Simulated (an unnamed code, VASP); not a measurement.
**MgI2 in two plane-wave programs**

Wanted: the spread between two codes on one cell, functional and k mesh. The cell is taken from a series of runs on this material, whose earlier steps may have relaxed, scaled, displaced or heated it; both programs get it as it stands.

Program: the unnamed code. Level of theory: plane waves, with VASP 6.6.1 beside it; LDA. Results are calculated unless marked as measured.

### 1. The structure

The cell holds 3 atoms: 1 Mg and 2 I. Its edges and angles: a = 4.071 Å, b = 4.071 Å, c = 30.400 Å, α = 90.0°, β = 90.0°, γ = 120.0°. Vacuum lies along c.

### 2. VASP: zone-centre phonons, LDA

Second derivatives magnify differences that forces hide, and they need a tight electronic threshold.

Lines of VASP's logs that name or quote its potential files are left out.

Contents of INCAR:

```
SYSTEM = MgI2
PREC = Accurate
ENCUT = 600
EDIFF = 1E-08
NELM = 120
ISMEAR = 0
SIGMA = 0.01
LREAL = .FALSE.
ALGO = Normal
GGA = CA
NBANDS = 14
LORBIT = 11
LWAVE = .FALSE.
LCHARG = .FALSE.
ISIF = 2
LDIPOL = .TRUE.
IDIPOL = 3
DIPOL = 0.5 0.5 0.329
LVHAR = .TRUE.
IBRION = 8
LASPH = .TRUE.
GGA_COMPAT = .FALSE.
EFERMI = MIDGAP
NELMDL = -8
KPAR = 2
```

Contents of POSCAR:

```
MgI2
1.0
    4.0713661588      0.0000000000      0.0000000000
   -2.0356830794      3.5259065216      0.0000000000
    0.0000000000      0.0000000000     30.4000000000
Mg I
1 2
Direct
    0.0000000000      0.0000000000      0.3289473684
    0.3333333333      0.6666666667      0.3834184131
    0.6666666667      0.3333333333      0.2744763238
```

Contents of KPOINTS:

```
Automatic mesh
0
Gamma
6 6 1
0 0 0
```

Potentials, in the order of the species: Mg and I (LDA family, release 64).

Command:

```sh
mpirun -np 2 vasp_std
```

Numbers of over 12 decimals in the logs are rounded to 6 here.

The log of the run:

```text
[banner, memory and clock lines left out]
running    2 mpi-ranks, on    1 nodes
 distrk:  each k-point on    1 cores,    2 groups
 distr:  one band on    1 cores,    1 groups

 POSCAR found type information on POSCAR MgI
 POSCAR found :  2 types and       3 ions
 LDA part: xc-table for (Slater(with rela. corr.)+CA(PZ))
 , standard interpolation
 POSCAR, INCAR and KPOINTS ok, starting setup
 FFT: planning ... GRIDC
 FFT: planning ... GRID_SOFT
 FFT: planning ... GRID
 WAVECAR not read
 entering main loop
       N       E                     dE             d eps       ncg     rms          rms(c)
DAV:   1     0.124471415220E+03    0.12447E+03   -0.43944E+03   196   0.815E+02
DAV:   2     0.759424925740E+01   -0.11688E+03   -0.10870E+03   366   0.120E+02
DAV:   3    -0.851979414318E+01   -0.16114E+02   -0.15992E+02   274   0.613E+01
DAV:   4    -0.913651119619E+01   -0.61672E+00   -0.61628E+00   268   0.144E+01
DAV:   5    -0.915390609366E+01   -0.17395E-01   -0.17394E-01   276   0.289E+00
DAV:   6    -0.915461748703E+01   -0.71139E-03   -0.71139E-03   292   0.560E-01
DAV:   7    -0.915464150904E+01   -0.24022E-04   -0.24022E-04   292   0.935E-02
DAV:   8    -0.915464256605E+01   -0.10570E-05   -0.10564E-05   292   0.168E-02    0.431E+00
DAV:   9    -0.902710067827E+01    0.12754E+00   -0.12411E-01   220   0.165E+00    0.281E+00
DAV:  10    -0.899606337803E+01    0.31037E-01   -0.15138E-01   238   0.183E+00    0.448E-01
DAV:  11    -0.899060287646E+01    0.54605E-02   -0.21784E-02   232   0.757E-01    0.270E-01
DAV:  12    -0.899060146993E+01    0.14065E-05   -0.11120E-03   244   0.195E-01    0.142E-01
DAV:  13    -0.899057442806E+01    0.27042E-04   -0.11241E-04   250   0.623E-02    0.454E-02
DAV:  14    -0.899063851120E+01   -0.64083E-04   -0.38439E-05   220   0.269E-02    0.536E-02
[...]
DAV:  22    -0.899075422882E+01   -0.24586E-05   -0.26717E-08   244   0.627E-04    0.695E-04
DAV:  23    -0.899075533277E+01   -0.11039E-05   -0.10879E-08   234   0.419E-04    0.261E-04
DAV:  24    -0.899075579305E+01   -0.46028E-06   -0.17363E-09   226   0.283E-04    0.163E-04
DAV:  25    -0.899075635207E+01   -0.55902E-06    0.12560E-09   220   0.237E-04    0.135E-04
DAV:  26    -0.899075651058E+01   -0.15851E-06    0.69721E-09   188   0.106E-04    0.104E-04
DAV:  27    -0.899075659486E+01   -0.84284E-07    0.71983E-09   164   0.852E-05    0.347E-05
DAV:  28    -0.899075660988E+01   -0.15020E-07    0.79053E-09   194   0.375E-05    0.327E-05
DAV:  29    -0.899075661792E+01   -0.80419E-08    0.80176E-09   164   0.217E-05
   1 F= -.89907566E+01 E0= -.89907566E+01  d E =0.000000E+00
 Linear response reoptimize wavefunctions to high precision
DAV:   1    -0.899075662210E+01   -0.41811E-08    0.80002E-09   182   0.139E-05
DAV:   2    -0.899075662211E+01   -0.63665E-11    0.80733E-09   212   0.564E-06
DAV:   3    -0.899075662224E+01   -0.13551E-09    0.80716E-09   188   0.250E-06
 Linear response DOF=           4
 Linear response progress:
  Degree of freedom:   1/  4
       N       E                     dE             d eps       ncg     rms          rms(c)
RMM:   1    -0.240302990144E-02   -0.24030E-02   -0.24977E-03   700   0.361E-01
RMM:   2    -0.198666370925E-02    0.41637E-03   -0.24001E-04   593   0.827E-02    0.415E-02
RMM:   3    -0.196787853925E-02    0.18785E-04   -0.11627E-05   596   0.189E-02    0.241E-02
RMM:   4    -0.195718752483E-02    0.10691E-04   -0.92140E-06   614   0.150E-02    0.217E-03
RMM:   5    -0.195435504330E-02    0.28325E-05   -0.24979E-07   666   0.314E-03    0.107E-03
RMM:   6    -0.195188128446E-02    0.24738E-05   -0.62133E-08   655   0.130E-03    0.274E-04
RMM:   7    -0.195151978650E-02    0.36150E-06    0.39913E-09   686   0.340E-04    0.976E-05
RMM:   8    -0.195142868855E-02    0.91098E-07    0.28665E-10   694   0.121E-04    0.185E-05
RMM:   9    -0.195145211358E-02   -0.23425E-07    0.12245E-09   705   0.324E-05    0.668E-06
RMM:  10    -0.195146195445E-02   -0.98409E-08    0.71427E-10   663   0.126E-05    0.191E-06
 first order change of Fermi-energy   0.15152E-04
 force on displaced ion       1 direction 1 :  -2.821   0.000   0.000
 Linear response progress:
  Degree of freedom:   2/  4
       N       E                     dE             d eps       ncg     rms          rms(c)
RMM:   1    -0.463002286171E-02   -0.46300E-02    0.91693E-04   393   0.378E-01
RMM:   2    -0.441300921054E-02    0.21701E-03   -0.28531E-04   354   0.908E-02    0.833E-02
RMM:   3    -0.355068372208E-02    0.86233E-03   -0.68985E-04   392   0.776E-02    0.296E-02
RMM:   4    -0.331399118567E-02    0.23669E-03   -0.14978E-04   387   0.338E-02    0.242E-02
RMM:   5    -0.321134969339E-02    0.10264E-03   -0.11230E-04   388   0.455E-02    0.114E-02
RMM:   6    -0.321347006124E-02   -0.21204E-05   -0.30423E-06   380   0.775E-03    0.111E-02
RMM:   7    -0.321690248207E-02   -0.34324E-05   -0.45548E-07   356   0.344E-03    0.385E-03
RMM:   8    -0.322313180967E-02   -0.62293E-05   -0.12918E-06   380   0.377E-03    0.373E-03
RMM:   9    -0.322415231946E-02   -0.10205E-05   -0.79675E-08   373   0.127E-03    0.912E-04
RMM:  10    -0.322548039210E-02   -0.13281E-05   -0.65387E-08   383   0.906E-04    0.873E-04
RMM:  11    -0.322673873092E-02   -0.12583E-05   -0.64433E-08   359   0.848E-04    0.156E-04
RMM:  12    -0.322717951401E-02   -0.44078E-06   -0.45371E-08   388   0.456E-04    0.505E-04
RMM:  13    -0.322731550347E-02   -0.13599E-06   -0.50250E-08   389   0.363E-04    0.306E-04
RMM:  14    -0.322724885938E-02    0.66644E-07   -0.93406E-08   380   0.135E-04    0.525E-05
RMM:  15    -0.322714471763E-02    0.10414E-06    0.75006E-08   383   0.532E-05    0.632E-05
RMM:  16    -0.322698125388E-02    0.16346E-06    0.37409E-08   389   0.692E-05    0.101E-04
RMM:  17    -0.322686236342E-02    0.11889E-06    0.38823E-08   386   0.447E-05    0.604E-05
RMM:  18    -0.322677465056E-02    0.87713E-07    0.26651E-08   382   0.186E-05    0.606E-05
RMM:  19    -0.322671172226E-02    0.62928E-07    0.13095E-08   387   0.197E-05    0.129E-05
RMM:  20    -0.322670155615E-02    0.10166E-07    0.20977E-08   383   0.476E-06    0.124E-05
RMM:  21    -0.322668779853E-02    0.13758E-07    0.41826E-09   377   0.453E-06    0.752E-06
RMM:  22    -0.322668388734E-02    0.39112E-08    0.83332E-09   255   0.135E-06    0.400E-06
 first order change of Fermi-energy   0.15118E-01
 force on displaced ion       1 direction 3 :   0.000  -0.000  -3.411
 Linear response progress:
  Degree of freedom:   3/  4
       N       E                     dE             d eps       ncg     rms          rms(c)
RMM:   1    -0.785484053399E-01   -0.78548E-01    0.57324E-02  1241   0.134E+00
RMM:   2    -0.787186994557E-01   -0.17029E-03   -0.17279E-03   945   0.259E-01    0.471E-02
RMM:   3    -0.789172538033E-01   -0.19855E-03   -0.15693E-04   948   0.699E-02    0.304E-02
RMM:   4    -0.790748604616E-01   -0.15761E-03   -0.19364E-05   986   0.249E-02    0.120E-02
RMM:   5    -0.791586599288E-01   -0.83799E-04   -0.34641E-06  1024   0.971E-03    0.216E-03
RMM:   6    -0.791478170016E-01    0.10843E-04   -0.23688E-07  1036   0.258E-03    0.596E-04
RMM:   7    -0.791499382344E-01   -0.21212E-05   -0.74781E-08  1061   0.713E-04    0.271E-04
RMM:   8    -0.791508546469E-01   -0.91641E-06    0.10426E-08  1017   0.288E-04    0.698E-05
RMM:   9    -0.791509899353E-01   -0.13529E-06    0.21057E-08  1103   0.968E-05    0.240E-05
RMM:  10    -0.791508932048E-01    0.96730E-07    0.13419E-07  1098   0.310E-05    0.552E-06
RMM:  11    -0.791509086169E-01   -0.15412E-07   -0.19464E-08  1105   0.102E-05    0.127E-06
RMM:  12    -0.791509044999E-01    0.41170E-08    0.61627E-09  1067   0.459E-06    0.476E-07
 first order change of Fermi-energy   0.26853E+00
 force on displaced ion       2 direction 1 :  -1.682  -0.000  -0.000
 Linear response progress:
  Degree of freedom:   4/  4
       N       E                     dE             d eps       ncg     rms          rms(c)
RMM:   1    -0.157357102221E+00   -0.15736E+00   -0.19389E-01   564   0.160E+00
RMM:   2    -0.113731278388E+00    0.43626E-01   -0.12956E-02   369   0.623E-01    0.133E-01
RMM:   3    -0.112752450065E+00    0.97883E-03   -0.16587E-03   352   0.196E-01    0.352E-02
RMM:   4    -0.112719690669E+00    0.32759E-04   -0.22186E-04   378   0.575E-02    0.260E-02
RMM:   5    -0.112804455177E+00   -0.84765E-04   -0.81424E-06   368   0.141E-02    0.198E-02
RMM:   6    -0.113046422332E+00   -0.24197E-03   -0.28195E-05   389   0.222E-02    0.565E-03
RMM:   7    -0.113069332933E+00   -0.22911E-04   -0.11126E-06   380   0.424E-03    0.437E-03
RMM:   8    -0.113170103173E+00   -0.10077E-03   -0.26502E-06   358   0.584E-03    0.214E-03
RMM:   9    -0.113190972843E+00   -0.20870E-04   -0.28186E-07   379   0.203E-03    0.104E-03
RMM:  10    -0.113239268124E+00   -0.48295E-04   -0.16318E-06   364   0.376E-03    0.568E-04
RMM:  11    -0.113249167437E+00   -0.98993E-05   -0.50039E-07   387   0.145E-03    0.389E-04
RMM:  12    -0.113255642554E+00   -0.64751E-05   -0.55972E-07   376   0.150E-03    0.324E-04
RMM:  13    -0.113256320053E+00   -0.67750E-06   -0.10037E-06   398   0.578E-04    0.133E-04
RMM:  14    -0.113255175428E+00    0.11446E-05   -0.48012E-07   375   0.745E-04    0.640E-05
[...]
RMM:  19    -0.113252085562E+00    0.37867E-07   -0.14317E-07   379   0.147E-05    0.693E-06
RMM:  20    -0.113252109974E+00   -0.24411E-07   -0.18145E-08   371   0.118E-05    0.332E-06
RMM:  21    -0.113252145490E+00   -0.35517E-07   -0.25629E-08   333   0.473E-06    0.128E-06
RMM:  22    -0.113252198786E+00   -0.53295E-07   -0.46491E-09   340   0.491E-06    0.114E-06
RMM:  23    -0.113252278902E+00   -0.80116E-07   -0.45931E-09   313   0.333E-06    0.828E-07
RMM:  24    -0.113252325104E+00   -0.46203E-07   -0.52125E-10   292   0.309E-06    0.125E-06
RMM:  25    -0.113252349189E+00   -0.24084E-07    0.72513E-10   301   0.306E-06    0.215E-07
RMM:  26    -0.113252350692E+00   -0.15037E-08    0.11068E-09   260   0.258E-06    0.256E-07
 first order change of Fermi-energy   0.21028E+00
 force on displaced ion       2 direction 3 :   0.000   0.000 -11.135
 Linear response finished
```

Hardware: 2 MPI ranks of AMD EPYC 9R45 (Zen 5), shared host.

OUTCAR, selected parts (step 2):

```text
ion  position               nearest neighbor table
   1  0.000  0.000  0.329-   3 2.88   3 2.88   3 2.88   2 2.88   2 2.88   2 2.88
   2  0.333  0.667  0.383-   1 2.88   1 2.88   1 2.88
   3  0.667  0.333  0.274-   1 2.88   1 2.88   1 2.88

  LATTYP: Found a hexagonal cell.
 ALAT       =     4.0713661588
 C/A-ratio  =     7.4667811281

 Subroutine GETGRP returns: Found 12 space group operations
 (whereof  6 operations were pure point group operations)

The static configuration has the point symmetry C_3v.
 The point group associated with its full space group is D_3d.

 Found      7 irreducible k-points:

   k-points           NKPTS =      7   k-points in BZ     NKDIM =      7   number of bands    NBANDS=     14

   dimension x,y,z NGX =    36 NGY =   36 NGZ =  250
   dimension x,y,z NGXF=    72 NGYF=   72 NGZF=  500

   ENCUT  =  600.0 eV  44.10 Ry    6.64 a.u.   8.13  8.13 60.72*2*pi/ulx,y,z

   NELECT =      16.0000    total number of electrons

 k-points in reciprocal lattice and weights: Automatic mesh
   0.00000000  0.00000000  0.00000000       0.028
   0.16666667  0.00000000  0.00000000       0.167
   0.33333333  0.00000000  0.00000000       0.167
   0.50000000  0.00000000  0.00000000       0.083
   0.16666667  0.16666667  0.00000000       0.167
   0.33333333  0.16666667  0.00000000       0.333
   0.33333333  0.33333333  0.00000000       0.056

 dipolmoment           0.000000      0.000000      0.000000 electrons x Angstroem

 average (electrostatic) potential at core
       1 -45.3550       2 -99.6477       3 -99.6477

  Total       -0.0682091     -0.0682091     -0.0393747     -0.0000000      0.0000000     -0.0000000
  in kB       -0.2504198     -0.2504198     -0.1445584     -0.0000000      0.0000000     -0.0000000
  external PRESSURE =      -0.2151327 kB  Pullay stress =       0.0000000 kB

  energy-cutoff  :      600.00
  volume of cell :      436.40
      direct lattice vectors                 reciprocal lattice vectors
     4.071366159  0.000000000  0.000000000     0.245617800  0.141807503  0.000000000
    -2.035683079  3.525906522  0.000000000     0.000000000  0.283615006  0.000000000
     0.000000000  0.000000000 30.400000000     0.000000000  0.000000000  0.032894737

 POSITION                                       TOTAL-FORCE (eV/Angst)
 -----------------------------------------------------------------------------------
      0.00000      0.00000     10.00000        -0.000000     -0.000000      0.000000
     -0.00000      2.35060     11.65592        -0.000000      0.000000     -0.010875
      2.03568      1.17530      8.34408         0.000000      0.000000      0.010875
 -----------------------------------------------------------------------------------
    total drift:                               -0.000000      0.000000     -0.000005

 Eigenvectors and eigenvalues of the dynamical matrix
 ----------------------------------------------------

   1 f  =    9.568594 THz    60.121247 2PiTHz  319.173930 cm-1    39.572506 meV
             X         Y         Z           dx          dy          dz
      0.000000  0.000000 10.000000    -0.000000   -0.000000    0.712099
     -0.000000  2.350604 11.655920     0.000000    0.000000   -0.496445
      2.035683  1.175302  8.344080     0.000000    0.000000   -0.496445

   2 f  =    5.574671 THz    35.026688 2PiTHz  185.950993 cm-1    23.054974 meV
             X         Y         Z           dx          dy          dz
      0.000000  0.000000 10.000000    -0.955367   -0.000002   -0.000000
     -0.000000  2.350604 11.655920     0.208894    0.000000   -0.000000
      2.035683  1.175302  8.344080     0.208894    0.000000    0.000000

   3 f  =    5.574671 THz    35.026688 2PiTHz  185.950993 cm-1    23.054974 meV
             X         Y         Z           dx          dy          dz
      0.000000  0.000000 10.000000    -0.000002    0.955367   -0.000000
     -0.000000  2.350604 11.655920     0.000000   -0.208894    0.000000
      2.035683  1.175302  8.344080     0.000000   -0.208894   -0.000000

   4 f  =    3.198846 THz    20.098939 2PiTHz  106.702001 cm-1    13.229356 meV
             X         Y         Z           dx          dy          dz
      0.000000  0.000000 10.000000     0.000000    0.000000    0.000000
     -0.000000  2.350604 11.655920    -0.000000   -0.000000   -0.707107
      2.035683  1.175302  8.344080     0.000000    0.000000    0.707107

   5 f  =    1.941063 THz    12.196058 2PiTHz   64.746889 cm-1     8.027588 meV
             X         Y         Z           dx          dy          dz
      0.000000  0.000000 10.000000     0.000000    0.000000    0.000000
     -0.000000  2.350604 11.655920     0.707107    0.000001    0.000000
      2.035683  1.175302  8.344080    -0.707107   -0.000001    0.000000

   6 f  =    1.941063 THz    12.196058 2PiTHz   64.746889 cm-1     8.027588 meV
             X         Y         Z           dx          dy          dz
      0.000000  0.000000 10.000000     0.000000   -0.000000   -0.000000
     -0.000000  2.350604 11.655920    -0.000001    0.707107   -0.000000
      2.035683  1.175302  8.344080     0.000001   -0.707107    0.000000

   7 f/i=    0.001175 THz     0.007385 2PiTHz    0.039206 cm-1     0.004861 meV
             X         Y         Z           dx          dy          dz
      0.000000  0.000000 10.000000    -0.273252   -0.112281    0.000000
     -0.000000  2.350604 11.655920    -0.624851   -0.256756   -0.000000
      2.035683  1.175302  8.344080    -0.624851   -0.256756    0.000000

   8 f/i=    0.001175 THz     0.007385 2PiTHz    0.039206 cm-1     0.004861 meV
             X         Y         Z           dx          dy          dz
      0.000000  0.000000 10.000000     0.112281   -0.273252   -0.000000
     -0.000000  2.350604 11.655920     0.256756   -0.624851   -0.000000
      2.035683  1.175302  8.344080     0.256756   -0.624851    0.000000

   9 f/i=    4.959722 THz    31.162854 2PiTHz  165.438527 cm-1    20.511754 meV
             X         Y         Z           dx          dy          dz
      0.000000  0.000000 10.000000    -0.000000   -0.000000   -0.702079
     -0.000000  2.350604 11.655920    -0.000000   -0.000000   -0.503530
      2.035683  1.175302  8.344080    -0.000000   -0.000000   -0.503530

 ELASTIC MODULI CONTR FROM IONIC RELAXATION (kBar)
 Direction    XX          YY          ZZ          XY          YZ          ZX
 --------------------------------------------------------------------------------
 XX         -20.3216    -18.3776    -44.5848     -0.0000      5.0250      0.0000
 YY         -18.3776    -20.3216    -44.5848     -0.0000     -5.0250      0.0000
 ZZ         -44.5848    -44.5848   -102.7312     -0.0000      0.0000      0.0000
 XY          -0.0000     -0.0000     -0.0000     -0.9720     -0.0000      6.4975
 YZ           5.0250     -5.0250      0.0000     -0.0000    -25.9777      0.0000
 ZX           0.0000      0.0000      0.0000      6.4975      0.0000    -43.4319
 --------------------------------------------------------------------------------

 vacuum level on the upper side and lower side of the slab         2.023         2.023
```

The gap is read on the k-mesh alone, so it is an upper bound where the band edges lie off the mesh. Energies printed during the response cycles are not total energies of the cell.

### Correction: the dipole correction in a response run

The input of VASP's phonon run in step 2 combines linear response (IBRION = 8) with the dipole correction (LDIPOL). VASP doesn't warn of that, but in this version the combination can spoil the modes that move atoms along the normal. The modes show it: a free slab can be moved in any direction at no cost, so three of them must be zero, yet only two lie within 10 cm⁻¹ of zero.

The rerun leaves the dipole correction out. Changes to INCAR:

```diff
-LDIPOL = .TRUE.
-IDIPOL = 3
-DIPOL = 0.5 0.5 0.329
-LVHAR = .TRUE.
```

The runs side by side:

| run | LDIPOL |
| --- | --- |
| first run | on |
| rerun | off |
| finite displacements | on |

The modes in cm⁻¹, with imaginary ones negative and each column sorted, so that a row need not be the same vibration throughout:

| no. | first run | rerun | finite displacements |
| --- | --- | --- | --- |
| 1 | -165.4 | 0.0 | 0.0 |
| 2 | 0.0 | 0.0 | 0.0 |
| 3 | 0.0 | 0.0 | 0.0 |
| 4 | 64.7 | 64.7 | 64.7 |
| 5 | 64.7 | 64.7 | 64.7 |
| 6 | 106.7 | 106.7 | 106.7 |
| 7 | 186.0 | 186.0 | 186.0 |
| 8 | 186.0 | 186.0 | 186.0 |
| 9 | 319.2 | 296.0 | 297.5 |

Finite displacements (IBRION = 6) are an independent check, and do work with the dipole correction. Row by row, the rerun and that check differ by at most 1.6 cm⁻¹. Differences are taken before rounding. The first run was on 2 MPI ranks of AMD EPYC 9R45 (Zen 5), shared host. The new runs used another build of VASP 6.6.1, on 2 MPI ranks of AMD EPYC (Zen 4) in a virtual machine, shared host.

Row by row, the first run and the rerun differ most at no. 1 (-165.4 against 0.0 cm⁻¹) and no. 9 (319.2 against 296.0 cm⁻¹). The new values replace the first ones. The other numbers above are still those of the first settings.

(Continued in part 2 of 2.)

[Lines on the potential files, build, host, timing and source positions are cut from VASP's logs without a mark.]

[Logs are printed without paths, hosts, clocks, repeated set-up lines and the standing remarks that a program may print on its own settings, such as how far it seeks lower states.]

[Hosts, paths, dates, database ids (printed as entryN), source tags and the programs' standing remarks are cut or masked in the printed files.]

[VASP runs that did not converge can be left out without a line of their own.]
